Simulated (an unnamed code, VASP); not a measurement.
# Cross-check of ZnSe between VASP and the unnamed code, part 2 of 2

Wanted: the spread between two codes on one cell, functional and k mesh. Of the first pair: The structure shown is the end of the unnamed-code relaxation below.

VASP 6.6.1 and the unnamed code.

So far. Step 4 (Side by side): The largest component of a force difference here is 6 meV/Å. A gap on the mesh is an upper bound, since the band edges may lie between its points. Where the cell holds vacuum, a pressure given here is an average over it and none of the material.

### 5. The unnamed code: relaxation, PBEsol

Level of this step: the unnamed code beside VASP: Kohn-Sham DFT, plane waves, PBEsol (unnamed code).

This run makes the geometry at which the two programs are then compared.

The structure compared here is the end of the unnamed-code relaxation.

input.yaml reads:

```yaml
crystal:
  lattice:
    - [4.1, 0.0, 0.0]
    - [-2.05, 3.5507, 0.0]
    - [0.0, 0.0, 20.0]
  atoms:
    - { symbol: Zn, position: [0.333333, 0.666667, 0.505] }
    - { symbol: Se, position: [0.666667, 0.333333, 0.495] }
  periodic: [true, true, false]
kpoints:
  mp_grid: { grid: [9, 9, 1] }
hamiltonian:
  xc: pbesol
  pseudopotentials: { kind: paw, paw: { folder: soft_1 }, xc_functional: pbe }
scf:
  occupations: { method: gaussian, width: 0.02 }
output:
  forces: true
  stress: true
  eigenvalues: true
relax:
  adjacent_minimum: "off"
  f_tol: 0.005
  max_steps: 80
  cell: { stress_2d_tol: 0.02 }
```

Run with:

```console
dft run input.yaml --threads 4 --pin off --max-ram 16384MiB --backend cpu --events-out ev --progress --plain --runs-dir out
```

Some long numbers in the logs are rounded to 6 decimals here.

The program printed:

```text
[...]
° read free of the cell's end (the report's vacuum.weakly_bound_levels)
--- Relaxed structure (4 steps of the walk, 4 accepted, 1 SCFs on fresh bases) ---
[...]
cell:  # Å, volume = 340.6121 Å³
    - [4.031411, -2.5382301664574758e-18, 0]
    - [-2.015705, 3.491304, 0]
    - [0, 0, 24.200000]
  atoms:
    - { symbol: Zn, position: [0.333333, 0.666667, 0.417093] }
    - { symbol: Se, position: [0.666667, 0.333333, 0.409353] }
[key lines of the parts left out:]
SCF converged after 8 iterations
Free energy (F): -8705.834198 eV
Fermi energy:    -5.019143 eV
P = ½ c Tr σ = 0.0015 N/m
```

The job ended after 12 s (4 threads of Arm Neoverse V2, shared host; peak memory 0.61 GiB).

### 6. VASP: single point, PBEsol, pair 2

The same cell, functional, mesh and smearing now go to VASP, with its own data sets.

INCAR reads:

```
SYSTEM = ZnSe
PREC = Accurate
ENCUT = 400
EDIFF = 1E-06
NELM = 120
ISMEAR = 0
SIGMA = 0.02
LREAL = .FALSE.
ALGO = Normal
GGA = PS
NBANDS = 15
LORBIT = 11
LWAVE = .FALSE.
LCHARG = .FALSE.
ISIF = 2
LDIPOL = .TRUE.
IDIPOL = 3
DIPOL = 0.5 0.5 0.413
LVHAR = .TRUE.
LASPH = .TRUE.
GGA_COMPAT = .FALSE.
EFERMI = MIDGAP
NELMDL = -8
KPAR = 2
```

POSCAR reads:

```
ZnSe
1.0
    4.0314105662      0.0000000000      0.0000000000
   -2.0157052831      3.4913039634      0.0000000000
    0.0000000000      0.0000000000     24.2000000000
Zn Se
1 1
Direct
    0.3333333333      0.6666666667      0.4170930922
    0.6666666667      0.3333333333      0.4093531888
```

KPOINTS reads:

```
Automatic mesh
0
Gamma
9 9 1
0 0 0
```

PAW data sets: Zn and Se (PBE family, release 64).

Run with:

```console
mpirun -np 2 vasp_std
```

The program printed:

```text
[banner, memory and clock lines left out]
running    2 mpi-ranks, on    1 nodes
[...]
[... a notice as in an earlier step ...]

 LDA part: xc-table for (Slater+PW92), standard interpolation
 POSCAR, INCAR and KPOINTS ok, starting setup
[...]
entering main loop
       N       E                     dE             d eps       ncg     rms          rms(c)
DAV:   1     0.843590518159E+02    0.84359E+02   -0.53379E+03   384   0.672E+02
[... 23 cycles as in an earlier step ...]
   1 F= -.61417221E+01 E0= -.61417221E+01  d E =0.000000E+00
```

From OUTCAR (step 6):

```text
[... 6 parts as in an earlier step ...]

[... 1 further part left out ...]
[key lines of the parts left out:]
E-fermi :  -4.0869
```

The run ends at a pressure of 0.00 GPa, with forces up to 0.0070 eV/Å.

### 7. Differences

What differs besides the data sets and the points named for the pairs above, as far as they apply: the data sets hold 28 valence electrons in the unnamed code (on its PAW soft_1 files) and 18 in VASP; the unnamed code takes its cutoff from its data sets, VASP runs at 400 eV. Total energies have different zeros and are not compared.

The two programs side by side:

| quantity | unnamed code | VASP | difference |
| --- | --- | --- | --- |
| gap on the k mesh (eV) | 1.907 | 1.914 | -0.006 |

The largest component of a force difference here is 6 meV/Å. A gap on the mesh is an upper bound, since the band edges may lie between its points. Where the cell holds vacuum, a pressure given here is an average over it and none of the material.

### 8. VASP: zone-centre phonons, PBEsol

Second derivatives magnify differences that forces hide, and they need a tight electronic threshold.

INCAR, as its differences from that of step 6:

```diff
@@ -2,7 +2,7 @@
 PREC = Accurate
-ENCUT = 400
-EDIFF = 1E-06
+ENCUT = 500
+EDIFF = 1E-08
 NELM = 120
 ISMEAR = 0
-SIGMA = 0.02
+SIGMA = 0.01
 LREAL = .FALSE.
@@ -19,2 +19,3 @@
 LVHAR = .TRUE.
+IBRION = 8
 LASPH = .TRUE.
```

POSCAR reads:

```
ZnSe
1.0
    3.9104682492      0.0000000000      0.0000000000
   -1.9552341246      3.3865648445      0.0000000000
    0.0000000000      0.0000000000     24.2000000000
Zn Se
1 1
Direct
    0.3333333333      0.6666666667      0.4221251920
    0.6666666667      0.3333333333      0.4043210890
```

KPOINTS is that of step 6.

Run with:

```console
mpirun -np 2 vasp_std
```

The program printed:

```text
[... set-up lines as in an earlier step ...]
 entering main loop
       N       E                     dE             d eps       ncg     rms          rms(c)
DAV:   1     0.955910758751E+02    0.95591E+02   -0.59236E+03   360   0.807E+02
DAV:   2     0.520182468097E+01   -0.90389E+02   -0.85627E+02   445   0.184E+02
DAV:   3    -0.624318200316E+01   -0.11445E+02   -0.11376E+02   424   0.619E+01
DAV:   4    -0.655591609680E+01   -0.31273E+00   -0.31236E+00   451   0.116E+01
[...]
DAV:  27    -0.608845544318E+01   -0.12619E-06   -0.15001E-09   329   0.209E-04    0.329E-05
DAV:  28    -0.608845545782E+01   -0.14639E-07    0.88961E-10   341   0.843E-05    0.169E-05
DAV:  29    -0.608845546516E+01   -0.73378E-08    0.97500E-10   320   0.663E-05
   1 F= -.60884555E+01 E0= -.60884555E+01  d E =0.000000E+00
 Linear response reoptimize wavefunctions to high precision
DAV:   1    -0.608845546693E+01   -0.17662E-08    0.11464E-09   362   0.349E-05
DAV:   2    -0.608845546687E+01    0.55479E-10    0.11558E-09   362   0.114E-05
[...]
RMM:  11    -0.821941515635E-01   -0.13076E-06   -0.15356E-08  2240   0.410E-05    0.104E-05
RMM:  12    -0.821941321509E-01    0.19413E-07    0.75704E-09  2358   0.191E-05    0.134E-06
RMM:  13    -0.821941365159E-01   -0.43650E-08   -0.38447E-09  2105   0.818E-06    0.723E-07
 first order change of Fermi-energy   0.92511E+00
 force on displaced ion       2 direction 1 : -11.423   0.001   0.000
 Linear response progress:
  Degree of freedom:   4/  4
       N       E                     dE             d eps       ncg     rms          rms(c)
RMM:   1    -0.105189921776E+00   -0.10519E+00    0.37706E-02   877   0.131E+00
RMM:   2    -0.104529911525E+00    0.66001E-03   -0.17536E-03   656   0.306E-01    0.913E-02
RMM:   3    -0.103961316321E+00    0.56860E-03   -0.10127E-03   611   0.159E-01    0.518E-02
RMM:   4    -0.103989442987E+00   -0.28127E-04   -0.30940E-04   677   0.934E-02    0.221E-02
[...]
RMM:  22    -0.104450137445E+00   -0.15513E-07   -0.38296E-09   618   0.533E-06    0.297E-06
RMM:  23    -0.104450147800E+00   -0.10355E-07   -0.41942E-09   592   0.427E-06    0.755E-07
RMM:  24    -0.104450153414E+00   -0.56134E-08    0.87952E-11   547   0.370E-06    0.216E-07
 first order change of Fermi-energy  -0.67828E+00
 force on displaced ion       2 direction 3 :  -0.000   0.000  -6.997
 Linear response finished
```

OUTCAR, selected parts (step 8):

```text
  Total        1.7807518      1.7807518      0.0044306      0.0000000     -0.0000000      0.0000000
  in kB        8.9024686      8.9024686      0.0221499      0.0000000     -0.0000000      0.0000000
  external PRESSURE =       5.9423624 kB  Pullay stress =       0.0000000 kB

 POSITION                                       TOTAL-FORCE (eV/Angst)
 -----------------------------------------------------------------------------------
     -0.00000      2.25771     10.21543        -0.000000     -0.000000      0.018915
      1.95523      1.12885      9.78457         0.000000      0.000000     -0.018915
 -----------------------------------------------------------------------------------
    total drift:                                0.000001     -0.000001      0.000127

[... 1 part as in an earlier step ...]

[... 1 further part left out ...]
```

Energies printed during the response cycles are not total energies of the cell.

### 9. The unnamed code: zone-centre phonons, PBEsol

The same cell, functional and mesh now go to the unnamed code, which takes its cutoff from its data sets.

The cell is taken from a series of runs on this material, whose earlier steps may have relaxed, scaled, displaced or heated it; both programs get it as it stands.

input.yaml, the sections that differ from step 5:

```yaml
crystal:
  lattice:
    - [3.9104682492, 0.0, 0.0]
    - [-1.9552341246, 3.3865648445, 0.0]
    - [0.0, 0.0, 24.2]
  atoms:
    - { symbol: Zn, position: [0.3333333333, 0.6666666667, 0.422125192] }
    - { symbol: Se, position: [0.6666666667, 0.3333333333, 0.404321089] }
  periodic: [true, true, false]
scf:
  occupations: { method: fixed }
output:
  eigenvalues: true
phonons:
  method: dfpt
# kpoints, hamiltonian: as in step 5
# relax: removed
```

Run with:

```console
dft run input.yaml --threads 4 --pin off --max-ram 16384MiB --backend cpu --events-out ev --progress --plain --runs-dir out
```

The program printed:

```text
[...]
Crystal: 2 atoms, lattice volume = 320.482 Å³
Basis set: ecut = 420 eV, 6333 PW (Γ), exchange–correlation on 54×54×324 points (8 copies of the dense FFT grid, shifted against one another)
Bands: 18, of which v1, the nominal top of the filled ones, is band 14 counted from 1 (13 counted from 0)
Symmetry: 6 space group operations
k-points: 25 of 81 (irreducible under 2 space group operations, time reversal used)
[...]
k mesh reduced under 2 symmetry operations, with k and −k counted as one. Each operation leaves every solved perturbation unchanged. A smaller set is not used because it would not reduce the number of displacements times k-points to solve
  ASR residual: 5.936e-5 → 0.000e0 eV/Å²; symmetrization residual: 1.740e-5 eV/Å²
  ASR residual per site (eV/Å²): 1.84e-5 5.94e-5
  Γ frequencies (cm⁻¹): 0.00 0.00 0.00 101.38 292.50 292.50
  non-analytic LO–TO correction: not included (Born effective charges unavailable; polar crystals: no LO–TO splitting at Γ)
[key lines of the parts left out:]
SCF converged after 13 iterations
Free energy (F): -8705.783078 eV
Fermi energy:    -5.558561 eV
```

Run time: 27 s. Hardware: 4 threads of Arm Neoverse V2, shared host; peak memory 0.97 GiB.

### 10. Differences

What differs besides the data sets and the points named for the pairs above, as far as they apply: the data sets hold 28 valence electrons in the unnamed code (on its PAW soft_1 files) and 18 in VASP; the cutoff is 420 eV in the unnamed code and 500 eV in VASP. Total energies have different zeros and are not compared.

Both answers:

| quantity | unnamed code | VASP | difference |
| --- | --- | --- | --- |
| frequency 1 of the sorted lists (cm⁻¹) | 0.0 | -204.9 | +204.9 |

That frequency is where the two lists differ most. Here are all the zone-centre modes by rising frequency (cm⁻¹; imaginary ones negative). Three are rigid translations and should lie at zero:

| program | modes |
| --- | --- |
| unnamed code | 0.0, 0.0, 0.0, 101.4, 292.5, 292.5 |
| VASP | -204.9, -0.6, -0.6, 156.8, 294.0, 294.0 |

Not compared: the zone-centre modes one by one (VASP has an acoustic mode far from zero). Where the cell holds vacuum, a pressure given here is an average over it and none of the material.

### 11. Summary of results

```
difference in gap on the k mesh (single point, PBEsol, pair 1)              : -0.0061 eV
difference in gap on the k mesh (single point, PBEsol, pair 2)              : -0.0061 eV
difference in frequency 1 of the sorted lists (zone-centre phonons, PBEsol) : 205 cm⁻¹
```

In words: The difference in gap on the k mesh is -0.0061 eV (single point, PBEsol, pair 1), within the 0.08 eV picked in this series as the mark of a large difference. The data sets hold unlike numbers of valence electrons (28 in the unnamed code and 18 in VASP), so part of the differences may come from the potentials. What causes the difference of the zone-centre phonons, PBEsol pair stays open here. Pairs 1 and 2 hold one cell, so they aren't independent. 4 further pairs of this series are not shown here. How closely two codes agree says nothing of how well the functional describes the real material.

### Correction: the dipole correction in a response run

The input of VASP's phonon run in step 8 combines linear response (IBRION = 8) with the dipole correction (LDIPOL). VASP doesn't warn of that, but in this version the combination can spoil the modes that move atoms along the normal. The modes show it: a free slab can be moved in any direction at no cost, so three of them must be zero, yet only two lie within 10 cm⁻¹ of zero.

The rerun leaves the dipole correction out. Changes to INCAR:

```diff
-LDIPOL = .TRUE.
-IDIPOL = 3
-DIPOL = 0.5 0.5 0.413
-LVHAR = .TRUE.
-KPAR = 2
+KPAR = 4
```

KPAR shares the k points among the ranks. The runs of the test:

| run | LDIPOL |
| --- | --- |
| first run | on |
| rerun | off |
| finite displacements | on |

The modes in cm⁻¹, with imaginary ones negative and each column sorted, so that a row need not be the same vibration throughout:

| no. | first run | rerun | finite displacements | unnamed code, unchanged |
| --- | --- | --- | --- | --- |
| 1 | -204.9 | -0.9 | -0.9 | 0.0 |
| 2 | -0.6 | -0.6 | -0.3 | 0.0 |
| 3 | -0.6 | -0.6 | -0.3 | 0.0 |
| 4 | 156.8 | 100.7 | 101.3 | 101.4 |
| 5 | 294.0 | 294.0 | 294.5 | 292.5 |
| 6 | 294.0 | 294.0 | 294.5 | 292.5 |

Finite displacements (IBRION = 6) are an independent check, and do work with the dipole correction. Row by row, the rerun and that check differ by at most 0.6 cm⁻¹. The first run was on 2 MPI ranks of Intel Xeon Platinum 8375C at 2.90GHz (Ice Lake), shared host. The new runs used another build of VASP 6.6.1, on 4 MPI ranks of AMD EPYC (Zen 3) in a virtual machine, shared host.

Row by row, the first run and the rerun differ most at no. 1 (-204.9 against -0.9 cm⁻¹) and no. 4 (156.8 against 100.7 cm⁻¹). Row by row, the rerun and the unnamed code differ by at most 1.5 cm⁻¹. The new values replace the first ones. The other numbers above are still those of the first settings.

[Lines on the potential files, build, host, timing and source positions are cut from VASP's logs without a mark.]

[Logs are printed without paths, hosts, clocks, repeated set-up lines and the standing remarks that a program may print on its own settings, such as how far it seeks lower states.]

[Hosts, paths, dates, database ids (printed as entryN), source tags and the programs' standing remarks are cut or masked in the printed files.]

[VASP runs that did not converge can be left out without a line of their own.]
